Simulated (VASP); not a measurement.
ZnSnN2:

```
CELL_PARAMETERS angstrom
7.00356 0.05407 -0.04368
0.02703 3.43153 -0.01440
-0.03051 -0.02011 4.70287
ATOMIC_POSITIONS crystal
Zn 0.01521 0.98837 0.98620
Zn 0.54207 0.02116 0.99041
Sn 0.23807 0.57494 0.52568
Sn 0.75756 0.43558 0.56977
N 0.99931 0.47207 0.26214
N 0.48611 0.50442 0.22597
N 0.25102 0.00043 0.77601
N 0.74152 0.96172 0.76465
```

The cell was built by a generator and needn't be a form met in nature.

```yaml
Program: VASP 6.6.1
Task: relaxation of cell and atoms
Functional: PBE
Potentials_or_basis: VASP PAW PBE potentials, release 64 (Zn, Sn_d, N)
Cutoff: 520 eV
k_mesh: 4 × 7 × 5
Occupations: gaussian, width 0.15 eV
Spin: no spin polarisation
```

At the start: pressure 5.6 GPa; volume 14.13 Å³/atom.

Problem. Where does the relaxation end?

Solution. Over 26 steps the energy falls by 366.7 meV/atom and the volume is 13.92 Å³/atom (-1.5 %); space group P-4m2 (No. 115, to 0.05 Å).

Step by step:
```csv
step,energy change (eV),largest force (eV/Å),pressure (GPa),volume (Å³)
1,0.0000,7.0161,5.62,113.01
2,-1.7147,2.3970,-8.07,121.14
3,-2.1274,1.8326,-6.78,117.95
4,-2.6669,1.2068,2.03,109.39
5,-2.6750,1.0704,0.83,110.25
6,-2.8146,0.5065,1.08,110.12
7,-2.8154,0.5661,1.03,110.11
8,-2.8723,0.4561,-0.27,111.36
9,-2.8767,0.5020,-0.62,111.80
10,-2.9014,0.2341,-0.26,111.41
11,-2.9048,0.3441,0.13,111.25
12,-2.9181,0.2239,0.16,111.26
13,-2.9190,0.2567,0.18,111.26
14,-2.9276,0.1301,-0.21,111.55
15,-2.9282,0.1565,-0.40,111.64
16,-2.9318,0.1066,0.22,111.12
17,-2.9318,0.1058,0.28,111.11
18,-2.9330,0.0851,0.07,111.35
19,-2.9331,0.0632,0.16,111.31
20,-2.9331,0.0708,0.09,111.32
21,-2.9331,0.0666,0.04,111.31
22,-2.9336,0.0458,-0.20,111.45
23,-2.9336,0.0438,-0.12,111.46
24,-2.9336,0.0428,-0.33,111.49
25,-2.9338,0.0314,-0.17,111.41
26,-2.9338,0.0263,0.09,111.36
```

Final structure:
```xyz
8
Lattice="6.8318 0.0026 0.0014 0.0011 3.4199 0.0020 0.0016 0.0010 4.7661" Properties=species:S:1:pos:R:3 pbc="T T T"
Zn    0.0260    3.4014    0.0625
Zn    3.4420    3.4027    0.0622
Sn    1.7380    1.6969    2.4439
Sn    5.1534    1.6936    2.4456
N     0.0288    1.6924    1.2271
N     3.4451    1.6937    1.2277
N     1.7347    3.4048    3.6629
N     5.1500    3.4038    3.6631
```

The PBE cell relaxation behind this (8 atoms in its input) took 7.3 min on 4 MPI ranks of Intel Xeon Platinum 8488C (Sapphire Rapids). Launch command: `mpirun -np 4 vasp_std > vasp.out`. The host was shared, so the time is rough.

A second look at the settings:

The output of the VASP run above holds a warning:

```
You have a (more or less) 'small supercell' and for smaller cells
it is recommended to use the reciprocal-space projection scheme!
The real-space optimization is not efficient for small cells and it
is also less accurate ...
Therefore, set LREAL=.FALSE. in the INCAR file.
```

LREAL = Auto evaluates the projectors on a real-space grid. That approximation is meant to save time in large cells, and LREAL = .FALSE. avoids its error.

The run was repeated with this line in the INCAR, all else as before:

```
LREAL = .FALSE.
```

The warning no longer appears.

|  | first run | second run |
| --- | --- | --- |
| relaxed volume per atom (Å³) | 13.92 | 13.90 |
| relaxed length of the first cell vector (Å) | 6.832 | 6.833 |
| relaxed length of the second cell vector (Å) | 3.420 | 3.417 |
| relaxed length of the third cell vector (Å) | 4.766 | 4.764 |

Here the values hardly move, which could only be known by checking.

Both runs used VASP 6.6.1, the later one in a build with local bug fixes. The second took 31 min on one core of an Intel Xeon Platinum 8259CL, on a shared host.
